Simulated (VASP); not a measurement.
# CdSe (Cadmoselite): structure and properties in VASP, part 6 of 7

How well does LDA reproduce what experiment finds for CdSe (Cadmoselite)? The cell is relaxed first, and properties follow on it. The start is a cell from a database of measured crystal structures.

VASP 6.6.1, plane waves and PAW; the level of theory is named at each step.

Still holding for the runs below: Spin-orbit coupling is off here; it would split degenerate levels, and it lifts a valence top of Se p states by about 0.1 eV.

So far, gap on the k-mesh (eV): step 2 (relaxing cell and atoms (LDA)) 0.487; step 6 (density of states (LDA)) 0.491; step 7 (vibrations at Γ (LDA)) 0.490; step 8 (independent-particle dielectric function (LDA)) 0.492; step 10 (a semilocal run for the hybrid's start) 0.480.

The database entry behind the starting cell differs from later determinations by our own check (inner coordinate of an old entry), so it need not match the best structure at ambient conditions.

## Step 11: Bands along the symmetry lines (HSE06)

This step: HSE06; plane waves and PAW (Cd, Se) (VASP 6.6.1).

HSE06 mixes in a quarter of exact exchange at short range, at far higher cost; in semiconductors this cures much of the gap error, while metals seldom gain.

INCAR reads:

```
SYSTEM = CdSe
PREC = Accurate
ENCUT = 400
EDIFF = 1E-06
NELM = 100
ISMEAR = 0
SIGMA = 0.05
LREAL = .FALSE.
ALGO = Normal
LHFCALC = .TRUE.
AEXX = 0.25
GGA = PE
HFSCREEN = 0.2
LASPH = .TRUE.
NBANDS = 24
PRECFOCK = Fast
LORBIT = 11
LWAVE = .FALSE.
LCHARG = .FALSE.
KPAR = 4
```

POSCAR reads:

```
CdSe
1.0
    4.2498100725      0.0000000000      0.0000000000
   -2.1249050362      3.6804434841      0.0000000000
    0.0000000000      0.0000000000      6.9423871067
Cd Se
2 2
Direct
    0.3333333333      0.6666666667      0.0048321172
    0.6666666667      0.3333333333      0.5048321172
    0.3333333333      0.6666666667      0.3801678828
    0.6666666667      0.3333333333      0.8801678828
```

KPOINTS reads:

```
Automatic mesh
0
Gamma
4 4 2
0 0 0
```

KPOINTS_OPT reads:

```
Line mode
6
Line-mode
Reciprocal
  0.00000000   0.00000000   0.00000000 GAMMA
  0.50000000   0.00000000   0.00000000 M

  0.50000000   0.00000000   0.00000000 M
  0.33333333   0.33333333   0.00000000 K

  0.33333333   0.33333333   0.00000000 K
  0.00000000   0.00000000   0.00000000 GAMMA

  0.00000000   0.00000000   0.00000000 GAMMA
  0.00000000   0.00000000   0.50000000 A

  0.00000000   0.00000000   0.50000000 A
  0.50000000   0.00000000   0.50000000 L

  0.50000000   0.00000000   0.50000000 L
  0.33333333   0.33333333   0.50000000 H

  0.33333333   0.33333333   0.50000000 H
  0.00000000   0.00000000   0.50000000 A

  0.50000000   0.00000000   0.50000000 L
  0.50000000   0.00000000   0.00000000 M

  0.33333333   0.33333333   0.00000000 K
  0.33333333   0.33333333   0.50000000 H
```

PAW data sets: Cd and Se (LDA family, release 64).

The run starts from files that an earlier step left in the folder.

Started as:

```
mpirun -np 4 vasp_std
```

What it wrote:

```text
[banner, memory and clock lines left out]
running    4 mpi-ranks, on    1 nodes
 distrk:  each k-point on    1 cores,    4 groups
 distr:  one band on    1 cores,    1 groups

 POSCAR found type information on POSCAR CdSe
 POSCAR found :  2 types and       4 ions
|                                                                             |
|               ----> ADVICE to this user running VASP <----                  |
|                                                                             |
|     You enforced a specific xc type in the INCAR file but a different       |
|     [... a line on the potential file left out ...]
|     I HOPE YOU KNOW WHAT YOU ARE DOING!                                     |
|                                                                             |

 LDA part: xc-table for (Slater+PW92), standard interpolation
 found WAVECAR, reading the header
 POSCAR, INCAR and KPOINTS ok, starting setup
 FFT: planning ... GRIDC
 FFT: planning ... GRID_SOFT
 FFT: planning ... GRID
 reading WAVECAR
 the WAVECAR file was read successfully
 initial charge from wavefunction
 entering main loop
       N       E                     dE             d eps       ncg     rms          rms(c)
DAV:   1    -0.136520399626E+02   -0.13652E+02   -0.25901E+00   392   0.147E+01    0.495E+00
DAV:   2    -0.136395431978E+02    0.12497E-01   -0.21109E-01   416   0.547E+00    0.249E+00
DAV:   3    -0.136279114767E+02    0.11632E-01   -0.32229E-02   440   0.188E+00    0.148E+00
DAV:   4    -0.136259577024E+02    0.19538E-02   -0.44060E-03   432   0.530E-01    0.898E-01
DAV:   5    -0.136255674837E+02    0.39022E-03   -0.78729E-04   432   0.164E-01    0.534E-01
DAV:   6    -0.136254731698E+02    0.94314E-04   -0.11826E-04   440   0.666E-02    0.311E-01
DAV:   7    -0.136254399707E+02    0.33199E-04   -0.17535E-05   424   0.296E-02    0.178E-01
DAV:   8    -0.136254307232E+02    0.92474E-05   -0.77586E-06   416   0.185E-02    0.101E-01
DAV:   9    -0.136254295102E+02    0.12130E-05   -0.32383E-06   440   0.114E-02    0.574E-02
DAV:  10    -0.136254300690E+02   -0.55876E-06   -0.12654E-06   328   0.720E-03
   1 F= -.13625430E+02 E0= -.13625430E+02  d E =-.237369E-12
 Start KPOINTS_OPT (optional k-point list driver)
k-point batch [1-8\54]
       N       E                     dE             ncg
DAV:   1     0.438537830393E+03   -0.41168E+04      384
DAV:   2    -0.169373684054E+04   -0.21323E+04      424
DAV:   3    -0.183580029081E+04   -0.14206E+03      448
DAV:   4    -0.183837206452E+04   -0.25718E+01      456
DAV:   5    -0.183839371228E+04   -0.21648E-01      464
DAV:   6    -0.183839394645E+04   -0.23417E-03      440
DAV:   7    -0.183839395034E+04   -0.38843E-05      400
DAV:   8    -0.183839395044E+04   -0.10528E-06      320
[...]
k-point batch [49-54\54]
       N       E                     dE             ncg
DAV:   1     0.207201162388E+04   -0.59503E+04      288
DAV:   2     0.480814902771E+03   -0.15912E+04      312
DAV:   3     0.385806031968E+03   -0.95009E+02      368
DAV:   4     0.384119465502E+03   -0.16866E+01      352
DAV:   5     0.384106581963E+03   -0.12884E-01      336
DAV:   6     0.384106480227E+03   -0.10174E-03      328
DAV:   7     0.384106479388E+03   -0.83868E-06      248
```

Elapsed: 4.1 min, on 4 MPI ranks of Intel Xeon 6975P-C (Granite Rapids), shared host; peak memory 1.2 GiB.

From OUTCAR (step 11):

```text
   k-points           NKPTS =      8   k-points in BZ     NKDIM =     32   number of bands    NBANDS=     24

   NELECT =      36.0000    total number of electrons

  exchange ACFDT corr.  =         0.00000000  see jH, gK, PRB 81, 115126

 E-fermi :   1.0347

 k-point     1 :       0.0000    0.0000    0.0000
  band No.  band energies     occupation
    ...
     14      -0.0762      2.00000
     15      -0.0762      2.00000
     16       0.7412      2.00000
     17       0.7963      2.00000
     18       0.7963      2.00000
     19       2.5298      0.00000
     20       4.0686      0.00000
     21       7.7363      0.00000
     22       7.7363      0.00000
     23       8.0278      0.00000
    ...

 POSITION                                       TOTAL-FORCE (eV/Angst)
 -----------------------------------------------------------------------------------
     -0.00000      2.45363      0.03355        -0.000000     -0.000000      0.012537
      2.12491      1.22681      3.50474         0.000000      0.000000      0.012537
     -0.00000      2.45363      2.63927         0.000000     -0.000000     -0.012537
      2.12491      1.22681      6.11047        -0.000000      0.000000     -0.012537
 -----------------------------------------------------------------------------------
    total drift:                                0.000019      0.000022      0.000001

  FREE ENERGIE OF THE ION-ELECTRON SYSTEM (eV)
  ---------------------------------------------------
  free  energy   TOTEN  =       -13.6254300690 eV

  energy  without entropy=      -13.6254300690  energy(sigma->0) =      -13.62543007

[... 8 parts as in an earlier step ...]

[... 8 further parts left out ...]
```

The k-mesh is coarse for exact exchange; levels may shift by about 0.1 eV on a finer one. The PAW data sets were made with LDA, a small mismatch for this functional.

This step gave:

```yaml
scf_cycles: 10
free_energy_toten: -13.63 eV
fermi_energy: 1.035 eV
least_gap_on_mesh_and_path: 1.733 eV
least_direct_gap_on_mesh_and_path: 1.733 eV
```

The electronic bands at the labelled points (eV, zero at the valence-band top; v1 is the highest filled band, c1 the lowest empty one):

```tsv
point	v4	v3	v2	v1	c1	c2	c3	c4
Γ	-0.87	-0.06	0.00	0.00	1.73	3.27	6.94	6.94
0.60 of the way	-2.72	-1.73	-0.80	-0.57	3.97	4.51	6.15	6.95
M	-3.01	-2.11	-1.51	-0.86	4.29	4.34	5.66	7.49
0.60 of the way	-3.13	-2.49	-1.74	-1.58	5.18	5.47	5.71	7.41
K	-3.46	-2.14	-2.14	-1.92	4.99	6.15	6.15	8.06
0.40 of the way	-2.94	-2.29	-1.09	-0.99	4.68	5.68	5.91	6.27
Γ	-0.87	-0.06	0.00	0.00	1.73	3.27	6.94	6.94
0.60 of the way	-0.71	-0.71	-0.19	-0.19	2.96	3.41	6.72	7.07
A	-0.46	-0.46	-0.46	-0.46	3.47	3.47	6.98	7.01
0.60 of the way	-1.61	-1.61	-1.19	-1.19	4.33	4.33	6.11	6.11
L	-1.54	-1.54	-1.53	-1.53	3.91	3.91	5.87	5.87
0.40 of the way	-2.07	-2.07	-1.37	-1.37	4.34	4.34	6.19	6.19
H	-2.77	-2.77	-1.28	-1.28	4.86	4.86	6.75	6.75
0.40 of the way	-1.83	-1.83	-1.44	-1.44	4.84	4.84	6.32	6.32
A	-0.46	-0.46	-0.46	-0.46	3.47	3.47	6.98	7.09
jump to L	-1.54	-1.54	-1.53	-1.53	3.91	3.91	5.87	5.87
0.40 of the way	-2.26	-1.88	-1.27	-1.15	3.71	4.33	6.07	6.25
M	-3.01	-2.11	-1.51	-0.86	4.29	4.34	5.66	7.49
jump to K	-3.46	-2.14	-2.14	-1.92	4.99	6.15	6.15	8.07
0.40 of the way	-3.34	-2.10	-1.83	-1.83	5.33	5.70	5.70	7.76
H	-2.77	-2.77	-1.28	-1.28	4.86	4.86	6.75	6.75
```

Of the projections kept (Cd, Se), the largest for each band there; the rest of the weight can lie on other orbitals:

```tsv
point	v4	v3	v2	v1	c1	c2	c3	c4
Γ	Se 0.80	Se 0.82	Se 0.82	Se 0.82	Cd 0.55	Cd 0.67	Cd 0.74	Cd 0.74
M	Se 0.74	Se 0.80	Se 0.77	Se 0.80	Cd 0.70	Cd 0.54	Se 0.58	Se 0.61
K	Se 0.78	Se 0.76	Se 0.76	Se 0.76	Cd 0.63	Se 0.55	Se 0.55	Se 0.78
Γ	Se 0.80	Se 0.82	Se 0.82	Se 0.82	Cd 0.55	Cd 0.67	Cd 0.74	Cd 0.74
A	Se 0.81	Se 0.81	Se 0.81	Se 0.81	Cd 0.54	Cd 0.54	Se 0.59	Se 0.58
L	Se 0.78	Se 0.78	Se 0.80	Se 0.80	Cd 0.64	Cd 0.64	Cd 0.64	Cd 0.64
```

The electronic bands as a text plot (rows in eV, shown from -8.0 to 5.9 only):

```
    5.6 |      +++++  ++++                +              +  + ++
    5.0 |         ++++++  ++                  ++++++++       +  +
    4.4 |  +++++++      ++           +++    ++           ++++
    3.8 | +  ++           ++++      +   ++++          ++ +++
    3.3 |+ ++                 ++++++                    +
    2.7 |                   ++  ++
    2.1 | +                    +
    1.5 |+                    +
    1.0 |
    0.4 |
   -0.2 |****               ********                    *
   -0.8 |**  *****      **********  ***               **   **
   -1.4 | ***  *****  ********   *   *****************   ****  **
   -1.9 |  ******* *****  **               **     **     ******
   -2.5 |  ****   *** ******                 *****        **   **
   -3.1 |    ******** ****        *****             *****   * ***
   -3.7 |      *     ***               *                     *
   -4.2 |    ** **********      **      **      ****      *******
   -4.8 |****  ****       ******          ******         ****
   -5.4 |
   -6.0 |
   -6.6 |
   -7.1 |
   -7.7 |
         Γ      M    K        Γ   A       L    H       A|L M|K  H
```

The gap moves by +1.24 eV against LDA, which ran on another mesh.

## Step 12: Band structure (TB-mBJ)

This step: TB-mBJ; plane waves and PAW (Cd, Se) (VASP 6.6.1).

Levels along the symmetry lines show where the bands peak and cross; KPOINTS_OPT computes them in the converged potential. TB-mBJ is a local potential fitted to gaps: it costs far less than a hybrid but gives no energy.

INCAR reads:

```
SYSTEM = CdSe
PREC = Accurate
ENCUT = 400
EDIFF = 1E-06
NELM = 150
ISMEAR = 0
SIGMA = 0.05
LREAL = .FALSE.
ALGO = Normal
METAGGA = MBJ
LASPH = .TRUE.
NBANDS = 32
LORBIT = 11
LWAVE = .FALSE.
LCHARG = .FALSE.
KPAR = 4
```

POSCAR is that of step 11.

KPOINTS reads:

```
Automatic mesh
0
Gamma
6 6 4
0 0 0
```

KPOINTS_OPT, as its differences from that of step 11:

```diff
@@ -1,3 +1,3 @@
 Line mode
-6
+16
 Line-mode
```

Started as:

```
mpirun -np 4 vasp_std
```

What it wrote:

```text
[banner, memory and clock lines left out]
running    4 mpi-ranks, on    1 nodes
 distrk:  each k-point on    1 cores,    4 groups
 distr:  one band on    1 cores,    1 groups

 POSCAR found type information on POSCAR CdSe
 POSCAR found :  2 types and       4 ions
 [... a notice as in an earlier step ...]

 LDA part: xc-table for (None), standard interpolation
 POSCAR, INCAR and KPOINTS ok, starting setup
 FFT: planning ... GRIDC
 FFT: planning ... GRID_SOFT
 FFT: planning ... GRID
 WAVECAR not read
 entering main loop
       N       E                     dE             d eps       ncg     rms          rms(c)
DAV:   1     0.324904684264E+02    0.32490E+02   -0.14611E+04  1344   0.828E+02
DAV:   2    -0.182654482500E+03   -0.21514E+03   -0.20653E+03  1552   0.248E+02
DAV:   3    -0.192209610553E+03   -0.95551E+01   -0.95112E+01  1648   0.536E+01
DAV:   4    -0.192261827327E+03   -0.52217E-01   -0.52211E-01  1448   0.391E+00
DAV:   5    -0.192262163343E+03   -0.33602E-03   -0.33602E-03  1632   0.278E-01    0.134E+01
DAV:   6    -0.192681127815E+03   -0.41896E+00   -0.13314E+01  1544   0.308E+01    0.208E+01
DAV:   7    -0.192435069431E+03    0.24606E+00   -0.72018E-01  1432   0.498E+00    0.216E+01
DAV:   8    -0.188345269280E+03    0.40898E+01   -0.56247E+00  1376   0.146E+01    0.119E+01
DAV:   9    -0.183831722205E+03    0.45135E+01   -0.20021E+00  1568   0.715E+00    0.211E+01
DAV:  10    -0.184072236113E+03   -0.24051E+00   -0.56960E-01  1368   0.422E+00    0.247E+01
DAV:  11    -0.188446013343E+03   -0.43738E+01   -0.26623E+00  1416   0.101E+01    0.273E+00
DAV:  12    -0.187887428539E+03    0.55858E+00   -0.34623E-01  1368   0.332E+00    0.116E+00
DAV:  13    -0.187878194685E+03    0.92339E-02   -0.59084E-02  1536   0.122E+00    0.450E-01
DAV:  14    -0.187687104002E+03    0.19109E+00   -0.95552E-03  1544   0.432E-01    0.113E+00
DAV:  15    -0.187661557068E+03    0.25547E-01   -0.27359E-03  1520   0.328E-01    0.781E-01
DAV:  16    -0.187616669788E+03    0.44887E-01   -0.81559E-04  1472   0.134E-01    0.112E+00
DAV:  17    -0.187661394929E+03   -0.44725E-01   -0.21697E-04  1424   0.905E-02    0.938E-01
DAV:  18    -0.187705887105E+03   -0.44492E-01   -0.73761E-04  1552   0.115E-01    0.950E-01
DAV:  19    -0.187712167348E+03   -0.62802E-02   -0.12593E-04  1512   0.649E-02    0.997E-01
DAV:  20    -0.187687189477E+03    0.24978E-01   -0.86369E-05  1400   0.535E-02    0.112E+00
DAV:  21    -0.187632287218E+03    0.54902E-01   -0.36928E-04  1512   0.892E-02    0.132E+00
DAV:  22    -0.187680454982E+03   -0.48168E-01   -0.61092E-04  1352   0.135E-01    0.108E+00
DAV:  23    -0.187745850295E+03   -0.65395E-01   -0.11427E-03  1528   0.129E-01    0.953E-01
DAV:  24    -0.187872862853E+03   -0.12701E+00   -0.23020E-03  1504   0.194E-01    0.612E-01
DAV:  25    -0.187984775762E+03   -0.11191E+00   -0.25288E-03  1528   0.206E-01    0.415E-01
DAV:  26    -0.188087351316E+03   -0.10258E+00   -0.16529E-03  1544   0.167E-01    0.217E-01
DAV:  27    -0.188151422742E+03   -0.64071E-01   -0.87814E-04  1552   0.137E-01    0.145E-01
DAV:  28    -0.188223767213E+03   -0.72344E-01   -0.66547E-04  1464   0.103E-01    0.389E-02
DAV:  29    -0.188231070823E+03   -0.73036E-02   -0.26600E-04  1600   0.104E-01    0.643E-02
DAV:  30    -0.188246424042E+03   -0.15353E-01   -0.18143E-05  1456   0.272E-02    0.581E-03
[...]
DAV:  37    -0.188247316040E+03   -0.19447E-03   -0.96898E-09   672   0.793E-04    0.155E-03
DAV:  38    -0.188247479617E+03   -0.16358E-03   -0.10286E-08   672   0.430E-04    0.981E-04
DAV:  39    -0.188247634679E+03   -0.15506E-03   -0.55336E-09   672   0.377E-04    0.470E-04
DAV:  40    -0.188247654369E+03   -0.19690E-04   -0.10161E-09   672   0.191E-04    0.508E-04
DAV:  41    -0.188247721066E+03   -0.66697E-04   -0.64504E-10   672   0.170E-04    0.164E-04
DAV:  42    -0.188247777324E+03   -0.56259E-04   -0.72032E-10   672   0.109E-04    0.823E-05
DAV:  43    -0.188247839284E+03   -0.61960E-04   -0.95788E-10   672   0.124E-04    0.748E-05
DAV:  44    -0.188247845783E+03   -0.64993E-05   -0.30111E-10   672   0.106E-04    0.210E-05
DAV:  45    -0.188247856913E+03   -0.11129E-04   -0.32026E-11   672   0.297E-05    0.359E-05
DAV:  46    -0.188247855172E+03    0.17412E-05   -0.15402E-11   672   0.282E-05    0.833E-06
DAV:  47    -0.188247857374E+03   -0.22025E-05   -0.47754E-12   672   0.562E-06    0.756E-06
DAV:  48    -0.188247857726E+03   -0.35218E-06   -0.40766E-12   672   0.945E-06
   1 F= -.18824786E+03 E0= -.18824786E+03  d E =-.201909E-13
 Start KPOINTS_OPT (optional k-point list driver)
k-point batch [1-21\144]
       N       E                     dE             ncg
DAV:   1     0.134818401251E+04   -0.10841E+05     1344
DAV:   2    -0.324111672187E+04   -0.45893E+04     1536
DAV:   3    -0.344246574898E+04   -0.20135E+03     1632
DAV:   4    -0.344363901634E+04   -0.11733E+01     1416
DAV:   5    -0.344364997894E+04   -0.10963E-01     1664
DAV:   6    -0.344365018105E+04   -0.20211E-03     1456
DAV:   7    -0.344365018568E+04   -0.46277E-05     1600
DAV:   8    -0.344365018580E+04   -0.12679E-06     1040
[...]
k-point batch [127-144\144]
       N       E                     dE             ncg
DAV:   1     0.385550077704E+04   -0.17197E+05     1168
DAV:   2     0.181313077093E+02   -0.38374E+04     1304
DAV:   3    -0.147520318204E+03   -0.16565E+03     1400
DAV:   4    -0.148445963091E+03   -0.92564E+00     1304
DAV:   5    -0.148454517128E+03   -0.85540E-02     1440
DAV:   6    -0.148454667795E+03   -0.15067E-03     1312
DAV:   7    -0.148454671007E+03   -0.32111E-05     1352
DAV:   8    -0.148454671137E+03   -0.13088E-06      896
```

Wall time 52 s (4 MPI ranks); peak memory 0.95 GiB.

## Rerun: empty bands that hadn't converged along the path

The band run in step 11 has 24 bands, only 6 of them empty. An iterative solver converges its highest bands last, so on the path of KPOINTS_OPT the upper empty ones can be left too high. It shows where a point of the path comes twice with unlike levels, or where levels that symmetry makes equal are split.

Below, "first run" is the band run in step 11. The reruns have more bands, so that the tabulated ones lie well below the top. Each hybrid run starts from fresh semilocal orbitals, whose time isn't counted. Changes from the first run's INCAR to the rerun's:

```diff
-NBANDS = 24
+NBANDS = 48
```

The runs side by side (c1 is the lowest empty band, counted from the valence top; where the path meets a point more than once, the visit that was furthest off is given):

| run | bands | level c4 at A (eV) | level c3 at A (eV) | level c3 at Γ (eV) | wall time |
| --- | --- | --- | --- | --- | --- |
| first run | 24 | 7.09 | 7.00 | 6.94 | 4.1 min on 4 ranks |
| the same again | 24 | 7.09 | 7.00 | 6.94 | 6.9 min on 4 ranks |
| test | 32 | 6.98 | 6.98 | 6.94 | 9.3 min on 4 ranks |
| rerun | 48 | 6.98 | 6.98 | 6.94 | 17 min on 4 ranks |

The last two rows agree within 0.01 eV, so the tabulated values have converged to about that. The first run was on 4 MPI ranks of Intel Xeon 6975P-C (Granite Rapids), shared host. The later ones used another build of VASP 6.6.1, on AMD EPYC (Zen 4) in virtual machines on shared hosts.

The level c4 at A goes from 7.09 to 6.98 eV and the level c3 at A goes from 7.00 to 6.98 eV. Over the whole path, the first run's four lowest empty bands were off by up to 1, 0, 23 and 112 meV, from c1 to c4. The tabulated levels of this run are uncertain by as much. Its gap holds to within 0.001 eV.

[end of part 6 of 7]

[Lines on the potential files, build, host, timing and source positions are cut from VASP's logs without a mark.]

[Logs are printed without paths, hosts, clocks, repeated set-up lines and the standing remarks that a program may print on its own settings, such as how far it seeks lower states.]

[Hosts, paths, dates, database ids (printed as entryN), source tags and the programs' standing remarks are cut or masked in the printed files.]

[In band tables of VASP the shares of atoms and orbitals are scaled to a sum of 1 inside the atoms' spheres.]
